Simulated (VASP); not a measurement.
# MgCdO (P4mm) in VASP: a series of runs

Runs on MgCdO. Level: PBE. Tasks: single point, relaxation of cell and atoms.

Program: VASP 6.6.1. These are calculated values, not measurements. Logs are shortened: lines on timing, memory, paths and dates and some standing lists are left out, and cuts for length are marked.

### 1 The cell of the first run

It takes space group P4mm (No. 99, tetragonal). The conventional cell has a = 3.227 Å, b = 3.227 Å, c = 5.234 Å, α = 90.00°, β = 90.00°, γ = 90.00°. Within 3.3 Å of Mg (site symmetry 4mm) lie 4 O at 2.50 Å and 4 Cd at 3.07 Å and 4 Mg at 3.23 Å. Within 2.9 Å of Cd (site symmetry 4mm) lie 1 O at 2.17 Å. O (site symmetry 4mm) has 1 Cd at 2.17 Å and 4 Mg at 2.50 Å within 2.9 Å.

### 2 Single point, PBE

Contents of INCAR:

```
ALGO = Normal
EDIFF = 1E-6
ENCUT = 520
GGA = PE
ISIF = 2
ISMEAR = 0
LASPH = T
LCHARG = F
LREAL = F
LWAVE = F
NBANDS = 17
NELM = 80
PREC = Accurate
SIGMA = 0.1
```

Contents of KPOINTS:

```
k-points
0
Gamma
  6 6 4
```

Contents of POSCAR:

```
MgCdO
1.0
    3.2266540900      0.0000000000      0.0000000000
    0.0000000000      3.2266540900      0.0000000000
    0.0000000000      0.0000000000      5.2335413700
Mg Cd O
1 1 1
Direct
    0.0000000000      0.0000000000      0.1373461400
    0.5000000000      0.5000000000      0.7455848900
    0.5000000000      0.5000000000      0.3305869900
```

Potentials or basis: VASP PAW PBE potentials, release 64 (Mg, Cd, O).

Run with:

```sh
$ cat potpaw_PBE.64/Mg/POTCAR potpaw_PBE.64/Cd/POTCAR potpaw_PBE.64/O/POTCAR > POTCAR
$ mpirun -np 1 vasp_std > vasp.out
```

OUTCAR:

```text
EDIFF = 1E-6
   ENCUT = 520
   GGA = PE
   ISIF = 2
   ISMEAR = 0
   LASPH = T
   LREAL = F
   NELM = 80
   PREC = Accurate

 ion  position               nearest neighbor table
   1  0.000  0.000  0.137-   3 2.50   3 2.50   3 2.50   3 2.50   2 3.07   2 3.07   2 3.07   2 3.07

   2  0.500  0.500  0.746-   3 2.17   1 3.07   1 3.07   1 3.07   1 3.07
   3  0.500  0.500  0.331-   2 2.17   1 2.50   1 2.50   1 2.50   1 2.50

  LATTYP: Found a simple tetragonal cell.
 ALAT       =     3.2266540900
 C/A-ratio  =     1.6219716226

  Lattice vectors:

 A1 = (   3.2266540900,   0.0000000000,   0.0000000000)
 A2 = (   0.0000000000,   3.2266540900,   0.0000000000)
 A3 = (   0.0000000000,   0.0000000000,   5.2335413700)

Analysis of symmetry for initial positions (statically):
=====================================================================
 Subroutine PRICEL returns:
 Original cell was already a primitive cell.

 Routine SETGRP: Setting up the symmetry group for a
 simple tetragonal supercell.

 Subroutine GETGRP returns: Found  8 space group operations
 (whereof  8 operations were pure point group operations)
 out of a pool of 16 trial point group operations.

The static configuration has the point symmetry C_4v.

Analysis of symmetry for dynamics (positions and initial velocities):
=====================================================================
 Subroutine PRICEL returns:
 Original cell was already a primitive cell.

 Routine SETGRP: Setting up the symmetry group for a
 simple tetragonal supercell.

 Subroutine GETGRP returns: Found  8 space group operations
 (whereof  8 operations were pure point group operations)
 out of a pool of 16 trial point group operations.

The dynamic configuration has the point symmetry C_4v.

 Subroutine INISYM returns: Found  8 space group operations
 (whereof  8 operations are pure point group operations),
 and found     1 'primitive' translations

----------------------------------------------------------------------------------------

                                     Primitive cell

  volume of cell :      54.4880

  direct lattice vectors                    reciprocal lattice vectors
     3.226654090  0.000000000  0.000000000     0.309918563  0.000000000  0.000000000
     0.000000000  3.226654090  0.000000000     0.000000000  0.309918563  0.000000000
     0.000000000  0.000000000  5.233541370     0.000000000  0.000000000  0.191075207

  length of vectors
     3.226654090  3.226654090  5.233541370     0.309918563  0.309918563  0.191075207

  position of ions in fractional coordinates (direct lattice)
     0.000000000  0.000000000  0.137346140
     0.500000000  0.500000000  0.745584890
     0.500000000  0.500000000  0.330586990

  ion indices of the primitive-cell ions
   primitive index   ion index
                 1           1
                 2           2
                 3           3

----------------------------------------------------------------------------------------

 KPOINTS: k-points

Automatic generation of k-mesh.
 Grid dimensions read from file:
 generate k-points for:    6    6    4

 Generating k-lattice:

  Cartesian coordinates                     Fractional coordinates (reciprocal lattice)
     0.051653094  0.000000000  0.000000000     0.166666667  0.000000000  0.000000000
     0.000000000  0.051653094  0.000000000     0.000000000  0.166666667  0.000000000
     0.000000000  0.000000000  0.047768802     0.000000000  0.000000000  0.250000000

  Length of vectors
     0.051653094  0.051653094  0.047768802

  Shift w.r.t. Gamma in fractional coordinates (k-lattice)
     0.000000000  0.000000000  0.000000000

 Subroutine IBZKPT returns following result:
 ===========================================

 Found     30 irreducible k-points:

 Following reciprocal coordinates:
            Coordinates               Weight
  0.000000  0.000000  0.000000      1.000000
  0.166667  0.000000  0.000000      4.000000
  0.333333  0.000000  0.000000      4.000000
  0.500000  0.000000  0.000000      2.000000
  0.166667  0.166667  0.000000      4.000000
  0.333333  0.166667  0.000000      8.000000
[... 16 lines left out ...]
  0.333333  0.000000  0.500000      4.000000
  0.500000  0.000000  0.500000      2.000000
 [... further k-points ...]
   k-points           NKPTS =     30   k-points in BZ     NKDIM =     30   number of bands    NBANDS=     17
   number of dos      NEDOS =    301   number of ions     NIONS =      3
   total plane-waves  NPLWV =  23040
   dimension x,y,z NGX =    24 NGY =   24 NGZ =   40
   dimension x,y,z NGXF=    48 NGYF=   48 NGZF=   80
   ions per type =               1   1   1
   NGX,Y,Z   is equivalent  to a cutoff of  12.37, 12.37, 12.71 a.u.
   NGXF,Y,Z  is equivalent  to a cutoff of  24.73, 24.73, 25.41 a.u.
 SYSTEM =  unknown system
   PREC   = accura    normal or accurate (medium, high low for compatibility)
   ISTART =      0    job   : 0-new  1-cont  2-samecut
[... 106 lines left out ...]
      6      -6.0314      2.00000
[... 9 lines left out ...]
     16      13.6673      0.00000
     17      13.9032      0.00000

 k-point     5 :       0.1667    0.1667    0.0000
  band No.  band energies     occupation
      1     -14.9383      2.00000
      2      -6.7386      2.00000
      3      -6.4391      2.00000
      4      -6.3231      2.00000
      5      -6.2952      2.00000
      6      -6.2885      2.00000
[... 9 lines left out ...]
     16      13.9582      0.00000
     17      14.0894      0.00000

 k-point     6 :       0.3333    0.1667    0.0000
  band No.  band energies     occupation
      1     -14.8157      2.00000
      2      -6.5886      2.00000
      3      -6.5115      2.00000
      4      -6.4482      2.00000
      5      -6.2850      2.00000
      6      -6.1674      2.00000
[... 9 lines left out ...]
     16      11.8804      0.00000
     17      13.1722      0.00000

 k-point     7 :       0.5000    0.1667    0.0000
  band No.  band energies     occupation
      1     -14.7523      2.00000
      2      -6.5934      2.00000
      3      -6.5447      2.00000
      4      -6.5208      2.00000
      5      -6.2740      2.00000
      6      -6.0233      2.00000
[... 9 lines left out ...]
     16      10.6078      0.00000
     17      11.4749      0.00000

 k-point     8 :       0.3333    0.3333    0.0000
  band No.  band energies     occupation
      1     -14.7068      2.00000
      2      -6.6619      2.00000
      3      -6.4738      2.00000
      4      -6.4504      2.00000
      5      -6.2229      2.00000
      6      -6.1279      2.00000
[... 9 lines left out ...]
     16       9.8666      0.00000
     17      12.4449      0.00000
[... 203 lines left out ...]
      1     -14.6301      2.00000
      2      -6.7491      2.00000
      3      -6.5666      2.00000
      4      -6.4616      2.00000
      5      -6.2474      2.00000
      6      -6.0535      2.00000
[... 9 lines left out ...]
     16       9.5038      0.00000
     17      12.6894      0.00000

 k-point    20 :       0.5000    0.5000    0.2500
  band No.  band energies     occupation
      1     -14.5779      2.00000
      2      -6.8480      2.00000
      3      -6.5441      2.00000
      4      -6.5441      2.00000
      5      -6.1812      2.00000
      6      -5.9122      2.00000
[... 9 lines left out ...]
     16       9.2481      0.00000
     17      11.8271      0.00000

 k-point    21 :       0.0000    0.0000    0.5000
  band No.  band energies     occupation
      1     -15.0105      2.00000
      2      -6.9523      2.00000
      3      -6.7335      2.00000
      4      -6.2346      2.00000
      5      -6.2346      2.00000
      6      -6.1609      2.00000
[... 9 lines left out ...]
     16      11.7298      0.00000
     17      13.7064      0.00000

 k-point    22 :       0.1667    0.0000    0.5000
  band No.  band energies     occupation
      1     -14.9500      2.00000
      2      -6.8705      2.00000
      3      -6.6497      2.00000
      4      -6.3535      2.00000
      5      -6.2297      2.00000
      6      -6.2195      2.00000
[... 9 lines left out ...]
     16      11.9219      0.00000
     17      13.3921      0.00000

 k-point    23 :       0.3333    0.0000    0.5000
  band No.  band energies     occupation
      1     -14.8241      2.00000
      2      -6.7862      2.00000
      3      -6.5754      2.00000
      4      -6.4246      2.00000
      5      -6.3453      2.00000
      6      -6.2079      2.00000
[... 9 lines left out ...]
     16      12.1061      0.00000
     17      13.5035      0.00000

 k-point    24 :       0.5000    0.0000    0.5000
  band No.  band energies     occupation
      1     -14.7587      2.00000
      2      -6.7564      2.00000
      3      -6.6800      2.00000
      4      -6.4045      2.00000
      5      -6.3118      2.00000
      6      -6.1992      2.00000
[... 9 lines left out ...]
     16      12.8848      0.00000
     17      13.3731      0.00000

 [... further k-points ...]

------------------------ aborting loop because EDIFF is reached ----------------------------------------

  FORCE on cell =-STRESS in cart. coord.  units (eV):
  Direction    XX          YY          ZZ          XY          YZ          ZX
  --------------------------------------------------------------------------------------
  -------------------------------------------------------------------------------------
  Total       -3.8646925     -3.8646925     -1.2689866      0.0000000      0.0000000      0.0000000
  in kB     -113.6383837   -113.6383837    -37.3135993      0.0000000      0.0000000      0.0000000
  external PRESSURE =     -88.1967889 kB  Pullay stress =       0.0000000 kB

 VOLUME and BASIS-vectors are now :
 -----------------------------------------------------------------------------
  energy-cutoff  :      520.00
  volume of cell :       54.49
      direct lattice vectors                 reciprocal lattice vectors
     3.226654090  0.000000000  0.000000000     0.309918563  0.000000000  0.000000000
     0.000000000  3.226654090  0.000000000     0.000000000  0.309918563  0.000000000
     0.000000000  0.000000000  5.233541370     0.000000000  0.000000000  0.191075207

 POSITION                                       TOTAL-FORCE (eV/Angst)
 -----------------------------------------------------------------------------------
      0.00000      0.00000      0.71881        -0.000000     -0.000000      2.325413
      1.61333      1.61333      3.90205         0.000000     -0.000000     -0.508639
      1.61333      1.61333      1.73014         0.000000      0.000000     -1.816774
 -----------------------------------------------------------------------------------
    total drift:                                0.000000     -0.000000     -0.000989

  FREE ENERGIE OF THE ION-ELECTRON SYSTEM (eV)
  ---------------------------------------------------
  free  energy   TOTEN  =       -10.0253277963 eV

  energy  without entropy=      -10.0224126059  energy(sigma->0) =      -10.02387020
```

Run time: 11 s. Hardware: 1 thread of Intel Xeon Platinum 8488C (Sapphire Rapids), shared host; peak memory 0.17 GiB.

Results:

```yaml
Free_energy: -10.0253 eV
Pressure: -8.8 GPa
Largest_force: 2.325 eV/Å
Band_gap_on_the_k_mesh: zero (band 10 reaches 3.91 eV, above the bottom of band 11 at 1.23 eV)
```

Forces on the atoms (eV/Å):
```
Mg   0.000  0.000  2.325
Cd   0.000  0.000 -0.509
O    0.000  0.000 -1.817
```

Caveat: forces of over 1 eV/Å act on the atoms, so gaps and moduli don't describe the material at rest.

### 3 Relaxation of cell and atoms, PBE

Contents of INCAR:

```
SYSTEM = MgCdO
PREC = Accurate
ENCUT = 600
EDIFF = 1E-6
ISMEAR = 0
SIGMA = 0.1
LREAL = .FALSE.
LASPH = .TRUE.
NELM = 80
ALGO = Normal
ISIF = 3
LWAVE = .FALSE.
LCHARG = .FALSE.
GGA = PE
IBRION = 2
NSW = 90
EDIFFG = -0.04
```

Contents of KPOINTS:

```
Automatic mesh
0
G
  6 6 4
  0 0 0
```

POSCAR is that of step 2.

Potentials or basis: VASP PAW PBE potentials, release 64 (Mg, Cd, O).

Run with:

```sh
$ cat potpaw_PBE.64/Mg/POTCAR potpaw_PBE.64/Cd/POTCAR potpaw_PBE.64/O/POTCAR > POTCAR
$ mpirun -np 1 vasp_std > vasp.out
```

Run time: 2.1 min. Hardware: 1 thread of Intel Xeon Platinum 8488C (Sapphire Rapids), shared host; peak memory 0.21 GiB.

It converged, with:

```
Free energy                            : -11.6906 eV
Relaxed volume                         : 16.20 Å³/atom
Relaxed cell                           : a = 2.880 Å, b = 2.880 Å, c = 5.860 Å, α = 90.00°, β = 90.00°, γ = 90.00°
Space group after relaxing (to 0.05 Å) : P4mm (No. 99)
Energy gained by relaxing              : 554.6 meV/atom
Ionic steps                            : 13
Pressure after relaxing                : 0.0 GPa
Largest force after relaxing           : 0.038 eV/Å
Band gap on the k mesh                 : zero (band 10 reaches 5.61 eV, above the bottom of band 11 at 1.72 eV)
```

Forces on the atoms (eV/Å):
```
Mg   0.000  0.000 -0.004
Cd   0.000  0.000  0.038
O    0.000  0.000 -0.035
```

Stress tensor (GPa, compression positive):
```
 0.06  0.00  0.00
 0.00  0.06  0.00
 0.00  0.00 -0.21
```

Step by step:
| step | energy change (eV) | largest force (eV/Å) | pressure (GPa) | volume (Å³) |
| --- | --- | --- | --- | --- |
| 1 | 0.0000 | 2.3256 | -8.92 | 54.49 |
| 2 | -0.8105 | 2.0181 | -2.91 | 46.87 |
| 3 | -1.0752 | 1.3858 | 9.50 | 41.11 |
| 4 | -1.4526 | 0.5591 | 7.97 | 42.66 |
| 5 | -1.5268 | 0.2382 | 8.70 | 43.45 |
| 6 | -1.4888 | 0.3214 | 10.11 | 44.95 |
| 7 | -1.5408 | 0.1107 | 9.42 | 44.02 |
| 8 | -1.5447 | 0.0876 | -6.45 | 52.65 |
| 9 | -1.6610 | 0.0711 | -0.08 | 48.07 |
| 10 | -1.6610 | 0.0714 | 0.08 | 47.98 |
| 11 | -1.6624 | 0.0612 | 0.04 | 48.14 |
| 12 | -1.6639 | 0.0406 | -0.03 | 48.56 |
| 13 | -1.6639 | 0.0384 | -0.03 | 48.61 |

Final structure:
```
CELL_PARAMETERS angstrom
2.88016 0.00000 0.00000
0.00000 2.88016 0.00000
0.00000 0.00000 5.85962
ATOMIC_POSITIONS crystal
Mg 0.00000 0.00000 0.23899
Cd 0.50000 0.50000 0.73201
O 0.50000 0.50000 0.24252
```

Levels at points of the mesh, in eV from the Fermi level:
```csv
k point,band 6,band 7,band 8,band 9,band 10,band 11,band 12,band 13,band 14
"(0.00, 0.00, 0.00)",-8.01,-6.14,-4.99,-2.72,-2.72,1.76,3.71,9.55,11.97
"(0.50, 0.00, 0.00)",-8.16,-6.14,-3.67,-2.68,-1.05,-0.90,3.76,5.31,7.99
"(0.50, 0.50, 0.00)",-7.58,-5.11,-5.11,-2.79,2.74,2.74,4.59,4.67,7.18
"(0.00, 0.00, 0.50)",-8.01,-7.08,-2.71,-2.71,-2.48,-1.16,7.10,7.56,9.52
"(0.50, 0.00, 0.50)",-8.23,-5.97,-3.79,-2.67,-1.53,0.27,3.39,5.00,7.07
"(0.50, 0.50, 0.50)",-7.58,-5.05,-5.05,-2.66,2.33,2.33,5.17,5.28,5.84
```

### 4 Single point, PBE

Contents of INCAR:

```
ALGO = Normal
EDIFF = 1E-6
ENCUT = 600
GGA = PE
GGA_COMPAT = F
ISIF = 2
ISMEAR = 0
LASPH = T
LCHARG = F
LREAL = F
LWAVE = F
NBANDS = 25
NELM = 120
PREC = Accurate
SIGMA = 0.1
```

Contents of KPOINTS:

```
k-points
0
Gamma
  6 6 4
```

POSCAR is that of step 3.

Potentials or basis: VASP PAW PBE potentials, release 64 (Mg_sv, Cd_sv_GW, O).

Run with:

```sh
$ cat potpaw_PBE.64/Mg_sv/POTCAR potpaw_PBE.64/Cd_sv_GW/POTCAR potpaw_PBE.64/O/POTCAR > POTCAR
$ mpirun -np 1 vasp_std > vasp.out
```

Run time: 25 s. Hardware: 1 thread of Intel Xeon 6975P-C (Granite Rapids), shared host; peak memory 0.22 GiB.

The run converged. Its results:

```
Free energy            : -10.1220 eV
Pressure               : -9.4 GPa
Largest force          : 2.318 eV/Å
Band gap on the k mesh : zero (band 18 reaches 5.24 eV, above the bottom of band 19 at 2.56 eV)
```

Forces on the atoms (eV/Å):
```
Mg   0.000  0.000  2.318
Cd   0.000  0.000 -0.603
O    0.000  0.000 -1.714
```

Stress tensor (GPa, compression positive):
```
-11.71   0.00   0.00
  0.00 -11.71   0.00
  0.00   0.00  -4.65
```

Levels at points of the mesh, in eV from the Fermi level:
```
           k point  band 14  band 15  band 16  band 17  band 18  band 19  band 20  band 21  band 22  band 23
(0.00, 0.00, 0.00)    -8.03    -5.45    -4.03    -1.48    -1.48     3.45     4.00     8.29     8.49     8.49
(0.50, 0.00, 0.00)    -7.92    -4.32    -3.11    -1.82    -1.27    -0.47     4.55     6.72     7.74     7.94
(0.50, 0.50, 0.00)    -7.78    -3.23    -3.23    -2.54     2.02     2.02     2.21     2.99     6.84     6.92
(0.00, 0.00, 0.50)    -8.03    -6.66    -1.40    -1.40    -1.01     0.25     7.23     8.10     8.10     8.36
(0.50, 0.00, 0.50)    -8.08    -3.83    -3.62    -1.68    -1.21     0.50     3.93     5.05    10.01    10.75
(0.50, 0.50, 0.50)    -7.78    -2.90    -2.90    -2.44     1.19     1.19     3.50     3.52     5.02     7.70
```

Caveat: the cutoff is under 1.25 times the usual one of these potentials, so pressure, stress and relaxed cells hold a basis-set (Pulay) error; forces of over 1 eV/Å act on the atoms, so gaps and moduli don't describe the material at rest.

### 5 Summary

| task | potentials or basis | cell | cutoff (eV) | second run | gap on the mesh (eV) | pressure (GPa) | largest force (eV/Å) |
| --- | --- | --- | --- | --- | --- | --- | --- |
| single point | VASP PAW PBE potentials, release 64 (Mg, Cd, O) | as given | 520 | - | none | -8.8 | 2.33 |
| relaxation of cell and atoms | VASP PAW PBE potentials, release 64 (Mg, Cd, O) | relaxed | 600 | - | none | 0.0 | 0.04 |
| single point | VASP PAW PBE potentials, release 64 (Mg_sv, Cd_sv_GW, O) | as given | 600 | valence_matched | none | -9.4 | 2.32 |

Alike in all rows: level PBE; no spin polarisation; k mesh 6 × 6 × 4; smearing gaussian 0.1 eV.

Caveats: forces of over 1 eV/Å act on the atoms, so gaps and moduli don't describe the material at rest (some runs); the cutoff is under 1.25 times the usual one of these potentials, so pressure, stress and relaxed cells hold a basis-set (Pulay) error (some runs).

Total energies depend on the potentials used, so only differences within one code and one set of settings carry meaning.

A second look at the settings:

A setting needs another look in one of the VASP runs behind these results (MgCdO, PBE, 6×6×4 mesh, Mg_sv Cd_sv_GW). ENCUT = 600 eV leaves little margin over the default cutoff (ENMAX) of the Mg_sv potential. An incomplete basis shows most in the stress, where it acts as a false pressure (Pulay stress), and so also in a relaxed cell. The usual choice for stresses is about 1.3 times the largest ENMAX.

So the calculation was run again with this line in the INCAR, all else as before:

```
ENCUT = 650
```

|  | first run | second run |
| --- | --- | --- |
| pressure (GPa) | -9.36 | -9.22 |
| largest force on an atom (eV/Å) | 2.318 | 2.314 |

Here the values hardly move, which could only be known by checking.

Both runs used VASP 6.6.1, the later one in a build with local bug fixes that don't change this comparison. The second took 36 s on one core of an Intel Xeon 6975P-C, on a shared host.
